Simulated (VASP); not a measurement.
Here is a VASP 6.6.1 calculation.

The input INCAR:

```
  PREC = Accurate
  ENCUT = 300
  EDIFF = 1E-7
  ISMEAR = -1
  SIGMA = 0.05
  LREAL = F
  LASPH = T
  NELM = 60
  ALGO = Normal
  ISIF = 2
  LWAVE = F
  LCHARG = F
  GGA = PS
  LEFG = T
```

File KPOINTS:

```
Automatic mesh
0
Gamma
  12 12 9
```

POSCAR

```
MgB2
1.0
    3.0850000000      0.0000000000      0.0000000000
   -1.5425000000      2.6716883707      0.0000000000
    0.0000000000      0.0000000000      3.5230000000
Mg B
1 2
Direct
    0.0000000000      0.0000000000      0.0000000000
    0.3333333333      0.6666666667      0.5000000000
    0.6666666667      0.3333333333      0.5000000000
```

Potentials or basis: VASP PAW PBE potentials, recommended.

Launch:

```sh
$ cat potpaw_PBE.64/Mg/POTCAR potpaw_PBE.64/B/POTCAR > POTCAR
$ mpirun -np 1 vasp_std > vasp.out
```

**Question.** Predict the pressure.

**Answer.** -4.7 GPa.

**Question.** Predict the band gap on the k mesh.

**Answer.** None (metal or under the smearing width).

Electric field gradients, principal values (V/Å²):
```tsv
atom	Vxx	Vyy	Vzz
1 Mg	0.180	0.180	-0.360
2 B	-9.550	-9.550	19.100
3 B	-9.550	-9.550	19.100
```

Caveat: the PAW data sets were made with another functional, which shifts forces and pressure a little.

Timing: the VASP run behind this (3 atoms in its input) took 6.9 s on one MPI rank of Intel Xeon Platinum 8488C (Sapphire Rapids). The host was shared with other jobs.

Checking the settings:

There is a fault in the input of the VASP run above. ENCUT = 300 eV lies below the default cutoff (ENMAX) of the B potential. An incomplete basis shows most in the stress, where it acts as a false pressure (Pulay stress), and so also in a relaxed cell. The usual choice for stresses is about 1.3 times the largest ENMAX.

So the calculation was run again with this line in the INCAR, and nothing else changed:

```
ENCUT = 420
```

|  | first run | second run |
| --- | --- | --- |
| pressure (GPa) | -4.66 | -3.11 |

With the change the pressure rises by 1.55 GPa. As far as this setting goes, the second run's values are the better ones. The other settings and the input cell are as before, and weren't tested.

Both runs used VASP 6.6.1, the later one in a build with local bug fixes that don't change this comparison. The second took 9.8 s on one core of an Intel Xeon Platinum 8375C, on a shared host.
